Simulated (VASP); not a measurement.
Runs of VASP 6.6.1 on SbW2. The structure is cubic, space group Fm-3m (No. 225). Conventional cell: a = 6.266 Å, b = 6.266 Å, c = 6.266 Å, α = 90.00°, β = 90.00°, γ = 90.00°. Sb (site symmetry m-3m) has 8 W at 2.71 Å as nearest neighbours. W (site symmetry -43m) is surrounded by 4 Sb at 2.71 Å. The cell was built by a generator and needn't be a form met in nature.

```tsv
level	potentials or basis	pressure (GPa)	relaxed volume (Å³/atom)
vdW-DF-cx	VASP PAW PBE potentials, release 64 (Sb, W_sv)	-0.1	20.05
PBEsol	VASP PAW PBE potentials, release 64 (Sb, W_sv)	-0.1	19.92
BLYP	VASP PAW PBE potentials, release 64 (Sb, W_sv)	0.0	21.55
AM05	VASP PAW PBE potentials, release 64 (Sb, W_sv)	-0.1	(a)
rev-vdW-DF2	VASP PAW PBE potentials, release 64 (Sb, W_sv)	0.0	20.29
RPBE	VASP PAW PBE potentials, release 64 (Sb, W_sv)	0.0	20.83
revPBE	VASP PAW PBE potentials, release 64 (Sb, W_sv)	0.0	20.74
LDA	VASP PAW LDA potentials, release 64 (Sb, W_sv)	0.0	(b)
```

Alike in all rows: task relaxation of cell and atoms; no spin polarisation; cell relaxed; k mesh 7 × 7 × 7; cutoff (eV) 600; smearing fermi-dirac 0.05 eV.

Question: Fill in the values left out.

Answer: (a) 19.81; (b) 19.58.

Caveats: the PAW data sets were made with another functional, which shifts forces and pressure a little (some runs).

Time and hardware: 8 timed runs behind this (inputs of 3 atoms) took 43 s to 3.6 min of wall time each (median 57 s), on one MPI rank of Intel Xeon 6975P-C (Granite Rapids). Of these: revPBE cell relaxation, 43 s; PBEsol cell relaxation, 53 s; BLYP cell relaxation, 1.8 min; rev-vdW-DF2 cell relaxation, 3.6 min. This isn't a like-for-like benchmark. The hosts were shared with other jobs, which can slow a run.

A second look at the settings:

The output of the VASP runs behind these results holds a warning:

```
Your highest band is occupied at some k-points! Unless you are
performing a calculation for an insulator or semiconductor, without
unoccupied bands, you have included TOO FEW BANDS!! Please increase
the parameter NBANDS in file INCAR to ensure that the highest band
is unoccupied at all k-points. It is always recommended to include
a few unoccupied bands to accelerate the convergence of
molecular-dynamics runs (even for insulators or semiconductors),
since the presence of unoccupied bands improves wavefunction
prediction and helps to suppress 'band-crossings'.
```

With so few bands the highest one wasn't always empty. A run without an empty band can't tell whether further states should be occupied, and if they should, its results are off.

The runs in the next table were repeated with the change shown and all else as before. The warning no longer appears.

| run | change | quantity | first run | second run |
| --- | --- | --- | --- | --- |
| SbW2, AM05, 7×7×7 mesh | NBANDS default → 28 | relaxed volume per atom (Å³) | 19.81 | 19.80 |
| SbW2, LDA, 7×7×7 mesh | NBANDS default → 28 | relaxed volume per atom (Å³) | 19.58 | 19.59 |
| SbW2, PBEsol, 7×7×7 mesh | NBANDS default → 28 | relaxed volume per atom (Å³) | 19.92 | 19.92 |
| SbW2, BLYP, 7×7×7 mesh | NBANDS default → 28 | relaxed volume per atom (Å³) | 21.55 | 21.55 |
| SbW2, vdW-DF-cx, 7×7×7 mesh | NBANDS default → 28 | relaxed volume per atom (Å³) | 20.05 | 20.05 |
| SbW2, rev-vdW-DF2, 7×7×7 mesh | NBANDS default → 28 | relaxed volume per atom (Å³) | 20.29 | 20.29 |
| SbW2, revPBE, 7×7×7 mesh | NBANDS default → 28 | relaxed volume per atom (Å³) | 20.74 | 20.74 |
| SbW2, RPBE, 7×7×7 mesh | NBANDS default → 28 | relaxed volume per atom (Å³) | 20.83 | 20.83 |

The values in the table hardly move, which could only be known by checking.

All runs used VASP 6.6.1, the later ones in a build with local bug fixes. The second runs took 66 s to 18 min each on one core of an Intel Xeon, on a shared host.

Launch command of the runs: `mpirun -np 1 vasp_std > vasp.out`
